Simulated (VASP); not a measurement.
# HfO2 (Fm-3m) in VASP: further runs, part 2 of 2

VASP 6.6.1. Earlier steps stand in the parts before.

## 3. G0W0 quasiparticle levels, LDA

Contents of POSCAR:

```
HfO2
1.0
    0.0000000000      2.5291823190      2.5291823190
    2.5291823190      0.0000000000      2.5291823190
    2.5291823190      2.5291823190      0.0000000000
Hf O
1 2
Direct
    0.0000000000      0.0000000000      0.0000000000
    0.2500000000      0.2500000000      0.2500000000
    0.7500000000      0.7500000000      0.7500000000
```

Contents of INCAR.step1:

```
ALGO = Normal
EDIFF = 1E-8
ENCUT = 500
ISMEAR = 0
LASPH = T
LCHARG = F
LREAL = F
LWAVE = T
NELM = 100
PREC = Accurate
SIGMA = 0.01
```

Contents of INCAR.step2:

```
ALGO = Exact
EDIFF = 1E-8
ENCUT = 500
ISMEAR = 0
ISTART = 1
LASPH = T
LCHARG = F
LOPTICS = T
LREAL = F
LWAVE = T
NBANDS = 42
NELM = 1
PREC = Accurate
SIGMA = 0.01
```

Contents of INCAR.step3:

```
ALGO = EVGW0
EDIFF = 1E-8
ENCUT = 500
ENCUTGW = 60.0
ISMEAR = 0
ISTART = 1
LASPH = T
LCHARG = F
LREAL = F
LWAVE = F
NBANDS = 42
NBANDSGW = 20
NELMGW = 1
NOMEGA = 48
PREC = Accurate
PRECFOCK = Fast
SIGMA = 0.01
```

Contents of KPOINTS:

```
k-points
0
Gamma
  6 6 6
```

Potentials or basis: VASP PAW LDA potentials, release 64 (Hf_sv_GW, O_GW).

Started as:

```console
> cat potpaw_LDA.64/Hf_sv_GW/POTCAR potpaw_LDA.64/O_GW/POTCAR > POTCAR
> cp INCAR.step1 INCAR
> mpirun -np 1 vasp_std > vasp.out
> cp INCAR.step2 INCAR
> mpirun -np 1 vasp_std > vasp.out
> cp INCAR.step3 INCAR
> mpirun -np 1 vasp_std > vasp.out
```

OUTCAR:

```text
EDIFF = 1E-8
   ENCUT = 500
   ENCUTGW = 60.0
   ISMEAR = 0
   ISTART = 1
   LASPH = T
   LREAL = F
   NELMGW = 1
   PREC = Accurate
   PRECFOCK = Fast

 ion  position               nearest neighbor table
   1  0.000  0.000  0.000-   3 2.19   3 2.19   3 2.19   2 2.19   2 2.19   2 2.19   3 2.19   2 2.19

   2  0.250  0.250  0.250-   1 2.19   1 2.19   1 2.19   1 2.19
   3  0.750  0.750  0.750-   1 2.19   1 2.19   1 2.19   1 2.19

  LATTYP: Found a face centered cubic cell.
 ALAT       =     5.0583646380

  Lattice vectors:

 A1 = (   0.0000000000,   2.5291823190,   2.5291823190)
 A2 = (   2.5291823190,   0.0000000000,   2.5291823190)
 A3 = (   2.5291823190,   2.5291823190,   0.0000000000)

Analysis of symmetry for initial positions (statically):
=====================================================================
 Subroutine PRICEL returns:
 Original cell was already a primitive cell.

 Routine SETGRP: Setting up the symmetry group for a
 face centered cubic supercell.

 Subroutine GETGRP returns: Found 48 space group operations
 (whereof 48 operations were pure point group operations)
 out of a pool of 48 trial point group operations.

The static configuration has the point symmetry O_h .

Analysis of symmetry for dynamics (positions and initial velocities):
=====================================================================
 Subroutine PRICEL returns:
 Original cell was already a primitive cell.

 Routine SETGRP: Setting up the symmetry group for a
 face centered cubic supercell.

 Subroutine GETGRP returns: Found 48 space group operations
 (whereof 48 operations were pure point group operations)
 out of a pool of 48 trial point group operations.

The dynamic configuration has the point symmetry O_h .

 Subroutine INISYM returns: Found 48 space group operations
 (whereof 48 operations are pure point group operations),
 and found     1 'primitive' translations

[... 81 lines left out ...]
   ISPIN  =      1    spin polarized calculation?
   LNONCOLLINEAR =      F non collinear calculations
   LSORBIT =      F    spin-orbit coupling
   LASPH  =      T    aspherical Exc in radial PAW
   ENCUT  =  500.0 eV  36.75 Ry    6.06 a.u.   6.52  6.52  6.52*2*pi/ulx,y,z
   NELM   =     60;   NELMIN=  2; NELMDL=  0     # of ELM steps
   EDIFF  = 0.1E-07   stopping-criterion for ELM
   LREAL  =      F    real-space projection
   EDIFFG = 0.1E-06   stopping-criterion for IOM
   NSW    =      0    number of steps for IOM
   IBRION =     -1    ionic relax: 0-MD 1-quasi-New 2-CG
   NFREE  =      0    steps in history (QN), initial steepest desc. (CG)
   ISIF   =      0    stress and relaxation
   ISYM   =      3    0-nonsym 1-usesym 2-fastsym
   POTIM  = 0.5000    time-step for ionic-motion
   TEBEG  =    0.0;   TEEND  =   0.0 temperature during run
   PSTRESS=    0.0 pullay stress
   NELECT =      24.0000    total number of electrons
   NUPDOWN=      -1.0000    fix difference up-down
   EMIN   =  10.00;   EMAX   =-10.00  energy-range for DOS
   EFERMI =   0.00;   METHOD = LEGACY
   ISMEAR =     0;   SIGMA  =   0.01  broadening in eV -4-tet -1-fermi 0-gaus
   EFERMI_NEDOS =   21; number of points for ismear=-14 and -15
   IALGO  =     38    algorithm
   IMIX   =      4    mixing-type and parameters
     AMIX     =   0.40;   BMIX     =  1.00
     AMIX_MAG =   1.60;   BMIX_MAG =  1.00
  volume/ion in A,a.u.               =      10.79        72.79
  Fermi-wavevector in a.u.,A,eV,Ry     =   1.481910  2.800403 29.879166  2.196057
  Thomas-Fermi vector in A             =   2.595761
   LORBIT       =      0    0 simple, 1 ext, 2 COOP (PROOUT), +10 PAW based schemes
   GGA     = CA    functional components
   LHFCALC =     T    Hartree Fock is set to
   PRECFOCK=fast      Normal, Fast or Accurate (Low or Medium for compatibility)
   ENCUT4O =  -1.0   cutoff for four orbital integrals eV
   NKREDX  =     1    reduce k-point grid by
   NKREDY  =     1    reduce k-point grid by
   NKREDZ  =     1    reduce k-point grid by
   AEXX    =    1.0000 exact exchange contribution
   HFSCREEN=    0.0000 screening length (either q_TF or 0.3 A-1)
   HFSCREENC=   0.0000 screening length for correlation (either q_TF or 0.3 A-1)
   ENCUTFOCK=  -1.0 apply spherical cutoff to Coloumb kernel
   IVDW    =     0    specifies the selected vdW correction
   LEPSILON=     F    determine dielectric tensor
   LRPA    =     F    only Hartree local field effects (RPA)
   LRPAFORCE           =     F    calculate RPA forces
   ENCUTGW             =  60.0    cutoff for response function in eV
   ENCUTGWSOFT         =  48.0    soft cutoff for Coulomb kernel in GW response function in eV
   ENCUTLF             =  -1.0    cutoff for local field effects
   NELMGW              =     1    number of iterations in solving QP/BSE equation
   NELMHF              =     1    number of iterations in the inner HF iteration
   NKREDLFX            =     1    NKREDLFY  =   1   NKREDLFZ  =   1
 non-spin polarized calculation
 Gauss-broadening in eV      SIGMA  =   0.01
  energy-cutoff  :      500.00
  volume of cell :       32.36
 maximum number of plane-waves:       869
 NGX is ok and might be reduce to    28
  NGX = 16; NGY = 16; NGZ = 16
   NGX = 13   NGY = 13   NGZ = 13
 maximum number of plane-waves:        40
 NGX is ok and might be reduce to    10

 QP shifts <psi_nk| G(iteration)W_0 |psi_nk>: iteration 1
 for sc-GW calculations column KS-energies equals QP-energies in previous step
 and V_xc(KS)=  KS-energies - (<T + V_ion + V_H > + <T+V_H+V_ion>^1  + <V_x>^1)

 k-point   1 :       0.0000    0.0000    0.0000
  band No.  KS-energies  QP-energies   sigma(KS)   V_xc(KS)     V^pw_x(r,r')   Z            occupation Imag(sigma)

      1     -54.0035     -56.2874     -24.0382     -20.4490     -34.9934       0.6363       2.0000       1.7972
      2     -22.7221     -24.6626     -21.9005     -19.3983     -27.9735       0.7755       2.0000       0.6853
      3     -22.7221     -24.6626     -21.9005     -19.3983     -27.9735       0.7755       2.0000       0.6853
      4     -22.7221     -24.6626     -21.9005     -19.3983     -27.9735       0.7755       2.0000       0.6853
      5     -11.8421     -13.9469     -21.1914     -18.2597     -30.0792       0.7180       2.0000       1.5370
      6      -8.6063     -10.9967     -23.5167     -20.3269     -31.8424       0.7494       2.0000       1.2220
[... 359 lines left out ...]
      6      -9.6572     -11.9377     -22.8144     -19.7572     -31.0165       0.7460       2.0000       1.2411
[... 12 lines left out ...]
     19      20.8133      22.5428     -12.8010     -14.9164      -7.8150       0.8175       0.0000      -0.6296
     20      21.3342      23.1802     -11.3692     -13.6254      -6.3692       0.8182       0.0000      -0.5581
```

OUTCAR.step2:

```text
EDIFF = 1E-8
   ENCUT = 500
   ISMEAR = 0
   ISTART = 1
[... 981 lines left out ...]
  --------------------------------------------------------------------------------------------------------------
     0.00000     5.50783     5.50783     5.50783    -0.00000    -0.00000     0.00000
     1.29730     5.63384     5.63384     5.63384    -0.00000    -0.00000     0.00000
     2.59460     6.09788     6.09788     6.09788    -0.00000    -0.00000     0.00000
     3.89190     7.53005     7.53005     7.53005    -0.00000    -0.00000     0.00000
     5.18920     8.32625     8.32625     8.32625    -0.00000    -0.00000     0.00000
     6.48650     5.44103     5.44103     5.44103    -0.00000    -0.00000    -0.00000
[... 92 lines left out ...]
   127.13540     0.94533     0.94533     0.94533     0.00000    -0.00000     0.00000
   128.43270     0.94649     0.94649     0.94649     0.00000    -0.00000     0.00000
```

It took 10 min on 1 thread of Intel Xeon 8259CL, shared host; peak memory 0.4 GiB.

What came out:

```
Band gap on the k mesh, mean-field level : 3.60 eV, direct
Quasiparticle gap                        : 5.19 eV
Least direct quasiparticle gap           : 5.19 eV
```

Mean-field levels at points of the mesh, in eV from the valence-band top:
```
           k point  band 8  band 9  band 10  band 11  band 12  band 13  band 14  band 15  band 16
(0.00, 0.00, 0.00)   -5.49   -5.49    -0.62    -0.62    -0.62     3.69     3.69     5.71    10.45
(0.50, 0.00, 0.00)   -4.45   -3.12    -2.78    -1.86    -1.86     4.44     4.44     7.00     8.80
(0.50, 0.50, 0.00)   -3.52   -3.52    -1.60    -1.60     0.00     3.60     5.36     6.64     8.14
```

Caveat: screening cutoff and mesh are small and nothing is extrapolated, so the quasiparticle values aren't converged; spin-orbit coupling is left out, which moves the levels of the heavy elements.

Checking the settings:

A setting needs another look in one of the VASP runs behind these results (HfO2, GW on LDA, 6×6×6 mesh). The frequency grid, with NOMEGA = 48 and OMEGAMAX left to VASP, is too coarse. By default VASP stretches the grid to reach the deepest valence level, and Hf_sv_GW holds deep semicore states, so few points are left for the transitions near the gap.

The run was repeated with these lines in the INCAR, all else as before:

```
NOMEGA = 96
OMEGAMAX = 30
```

A third run, with NOMEGA = 192, tests whether that is enough.

|  | first run | second run | third run |
| --- | --- | --- | --- |
| quasiparticle gap (eV) | 5.19 | 5.09 | 5.09 |

The coarse grid made the gap 0.10 eV too wide. Refining further doesn't move it, so about 5.09 eV is the value to keep from these settings. The k mesh, the bands and the response cutoff are unchanged, so this says nothing about their convergence.

All runs used VASP 6.6.1, the later ones in a build with local bug fixes that don't change this comparison. The second took 294 s on one core of an Intel Xeon Platinum 8375C, on a shared host.
